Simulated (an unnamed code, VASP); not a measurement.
## Two plane-wave programs on Se

POSCAR

```
Se
1.0
    5.9801658726      0.0000000000      0.0000000000
    0.0000000000      5.9801658726      0.0000000000
    0.0000000000      0.0000000000      5.9801658726
Se
8
Direct
    0.5000000000      0.5000000000      0.5000000000
    0.0000000000      0.0000000000      0.0000000000
    0.2500000000      0.0000000000      0.5000000000
    0.5000000000      0.2500000000      0.0000000000
    0.5000000000      0.7500000000      0.0000000000
    0.7500000000      0.0000000000      0.5000000000
    0.0000000000      0.5000000000      0.7500000000
    0.0000000000      0.5000000000      0.2500000000
```

INCAR.step1

```
SYSTEM = Se
PREC = Accurate ; ENCUT = 600
ISMEAR = 0 ; SIGMA = 0.1
LREAL = .FALSE. ; LASPH = .TRUE.
NELM = 100 ; GGA = PE
ALGO = Normal ; EDIFF = 1E-4
LWAVE = .TRUE. ; LCHARG = .FALSE.
```

File INCAR.step2:

```
SYSTEM = Se
PREC = Accurate ; ENCUT = 600
EDIFF = 1E-7 ; ISMEAR = 0
SIGMA = 0.1 ; LREAL = .FALSE.
LASPH = .TRUE. ; NELM = 100
ALGO = Normal ; ISIF = 3
LWAVE = .FALSE. ; LCHARG = .FALSE.
METAGGA = R2SCAN ; LMIXTAU = .TRUE.
IBRION = 2 ; NSW = 90
EDIFFG = -0.04 ; ISTART = 1
```

File KPOINTS:

```
Automatic mesh
0
G
  4 4 4
  0 0 0
```

Input for the unnamed code:

```yaml
crystal:
  lattice:
    - [5.9801658726, 0.0, 0.0]
    - [0.0, 5.9801658726, 0.0]
    - [0.0, 0.0, 5.9801658726]
  atoms:
    - { symbol: Se, position: [0.5, 0.5, 0.5] }
    - { symbol: Se, position: [0.0, 0.0, 0.0] }
    - { symbol: Se, position: [0.25, 0.0, 0.5] }
    - { symbol: Se, position: [0.5, 0.25, 0.0] }
    - { symbol: Se, position: [0.5, 0.75, 0.0] }
    - { symbol: Se, position: [0.75, 0.0, 0.5] }
    - { symbol: Se, position: [0.0, 0.5, 0.75] }
    - { symbol: Se, position: [0.0, 0.5, 0.25] }
basis:
  ecutwfc: 500
kpoints:
  mp_grid: { grid: [4, 4, 4] }
hamiltonian:
  xc: r2scan
scf:
  occupations: { method: gaussian, width: 0.1 }
  lower_state_search: "off"
output:
  forces: true
  stress: true
  eigenvalues: true
relax:
  adjacent_minimum: "off"
  f_tol: 0.04
  max_steps: 70
  cell: { stress_tol: 0.4 }
```

Alike in both runs: task relaxation of cell and atoms; functional r2SCAN; k mesh 4 × 4 × 4; occupations gaussian, width 0.1 eV; no spin polarisation.

```csv
,VASP,unnamed code
version,VASP 6.6.1,unnamed code
potentials or method,"VASP PAW PBE potentials, release 64 (Se)","scalar-relativistic, plane waves, PAW"
plane-wave cutoff (eV),600,500
valence electrons in the cell,48,128
```

|  | VASP | unnamed code | unnamed code less VASP |
| --- | --- | --- | --- |
| gap on the k mesh at the Fermi level, each at its own relaxed structure (eV) | none | none | - |
| relaxed volume (Å³/atom) | 20.89 | 20.91 | +0.014 |
| relaxed cell length with the largest relative difference (Å) | 5.508 | 5.510 | +0.0012 |
| energy change over the relaxation (meV/atom) | -221 | -220 | +0.7 |

A gap of «none» marks a metal or a gap that the smearing closes. The two sets of potentials don't hold the same shells in valence.

Caveats: the volume moved by over 15 % (VASP); the bands computed are all filled at some k points, so no gap is given; the PAW data sets were made with another functional, which shifts forces and pressure a little (VASP).

Refining the calculation:

The output of the VASP run above holds a warning:

```
Your highest band is occupied at some k-points! Unless you are
performing a calculation for an insulator or semiconductor, without
unoccupied bands, you have included TOO FEW BANDS!! Please increase
the parameter NBANDS in file INCAR to ensure that the highest band
is unoccupied at all k-points. It is always recommended to include
a few unoccupied bands to accelerate the convergence of
molecular-dynamics runs (even for insulators or semiconductors),
since the presence of unoccupied bands improves wavefunction
prediction and helps to suppress 'band-crossings'.
```

With 29 bands the highest one wasn't always empty. A run without an empty band can't tell whether further states should be occupied, and if they should, its results are off.

So the calculation was run again with this line in the INCAR, and nothing else changed:

```
NBANDS = 41
```

The warning no longer appears.

|  | first run | second run |
| --- | --- | --- |
| energy per atom, σ → 0 (eV) | -13.3884 | -13.3919 |
| relaxed volume per atom (Å³) | 20.89 | 20.87 |
| relaxed length of the first cell vector (Å) | 5.508 | 5.506 |

With the change the energy per atom falls by 0.0035 eV. As far as this setting goes, the second run's values are the better ones. But the second run ends far from its input cell, whose plane waves it kept, so it should be relaxed again from there. The other settings and the input cell are as before, and weren't tested.

Both runs used VASP 6.6.1, the later one in a build with local bug fixes that don't change this comparison.
